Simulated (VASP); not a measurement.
The system is MgO.

```
Mg O
1.0
     2.82888    0.00000    0.00000
     0.00000    2.82888    0.00000
     0.00000    0.00000    5.07290
Mg O
1 1
Direct
  0.00000 0.00000 0.00000
  0.50000 0.50000 0.00000
```

| Quantity | Value |
| --- | --- |
| Program | VASP 6.6.1 |
| Task | relaxation of cell and atoms |
| Functional | PBE |
| Potentials or basis | VASP PAW PBE potentials, release 64 (Mg_sv, O) |
| Cutoff | 600 eV |
| k mesh | 10 × 10 × 6 |
| Occupations | gaussian, width 0.02 eV |
| Spin | no spin polarisation |

At the start: pressure -0.0 GPa; volume 20.30 Å³/atom.

Q: How do energy, volume and symmetry change on relaxing?

A: Over 14 steps the energy falls by 5.5 meV/atom and the volume is 17.22 Å³/atom (-15.2 %); space group P4/mmm (No. 123, to 0.05 Å).

Step by step:
| step | energy change (eV) | largest force (eV/Å) | pressure (GPa) | volume (Å³) |
| --- | --- | --- | --- | --- |
| 1 | 0.0000 | 0.0000 | 0.00 | 40.60 |
| 2 | -0.0002 | 0.0000 | -0.21 | 40.59 |
| 3 | -0.0002 | 0.0000 | -0.31 | 40.59 |
| 4 | -0.0003 | 0.0000 | -0.30 | 40.54 |
| 5 | -0.0006 | 0.0000 | -0.29 | 40.40 |
| 6 | -0.0012 | 0.0000 | -0.27 | 40.13 |
| 7 | -0.0023 | 0.0000 | -0.24 | 39.57 |
| 8 | -0.0047 | 0.0000 | -0.18 | 38.45 |
| 9 | -0.0095 | 0.0000 | 0.02 | 36.22 |
| 10 | -0.0037 | 0.0000 | 0.79 | 31.80 |
| 11 | -0.0107 | 0.0000 | 0.14 | 35.19 |
| 12 | -0.0109 | 0.0000 | 0.25 | 34.49 |
| 13 | -0.0093 | 0.0000 | -0.87 | 34.12 |
| 14 | -0.0109 | 0.0000 | 0.07 | 34.44 |

Final structure:
```cif
data_structure
_symmetry_space_group_name_H-M 'P 1'
_symmetry_Int_Tables_number 1
_cell_length_a 2.8270
_cell_length_b 2.8270
_cell_length_c 4.3091
_cell_angle_alpha 90.000
_cell_angle_beta 90.000
_cell_angle_gamma 90.000
_cell_volume 34.44
loop_
_atom_site_label
_atom_site_type_symbol
_atom_site_fract_x
_atom_site_fract_y
_atom_site_fract_z
_atom_site_occupancy
Mg1 Mg 0.00000 0.00000 0.00000 1
O1 O 0.50000 0.50000 0.00000 1
```

Caveat: the cutoff is under 1.25 times the usual one of these potentials, so pressure, stress and relaxed cells hold a basis-set (Pulay) error; the volume moved by over 15 % at a fixed basis, so the end points are rough.

Refining the calculation:

A setting needs another look in the VASP run above. ENCUT = 600 eV leaves little margin over the default cutoff (ENMAX) of the Mg_sv potential. An incomplete basis shows most in the stress, where it acts as a false pressure (Pulay stress), and so also in a relaxed cell. The usual choice for stresses is about 1.3 times the largest ENMAX.

So the calculation was run again with this line in the INCAR, and nothing else changed:

```
ENCUT = 650
```

|  | first run | second run |
| --- | --- | --- |
| relaxed volume per atom (Å³) | 17.22 | 17.61 |
| relaxed length of the first cell vector (Å) | 2.827 | 2.827 |
| relaxed length of the third cell vector (Å) | 4.309 | 4.407 |

With the change the relaxed volume per atom grows by 0.39 Å³ (2.3 %). As far as this setting goes, the second run's values are the better ones. But the second run ends far from its input cell, whose plane waves it kept, so it should be relaxed again from there. The other settings and the input cell are as before, and weren't tested.

Both runs used VASP 6.6.1, the later one in a build with local bug fixes that don't change this comparison. The second took 176 s on one core of an Intel Xeon 6975P-C, on a shared host.

The run was launched with:

```sh
cat potpaw_PBE.64/Mg_sv/POTCAR potpaw_PBE.64/O/POTCAR > POTCAR
mpirun -np 1 vasp_std > vasp.out
```
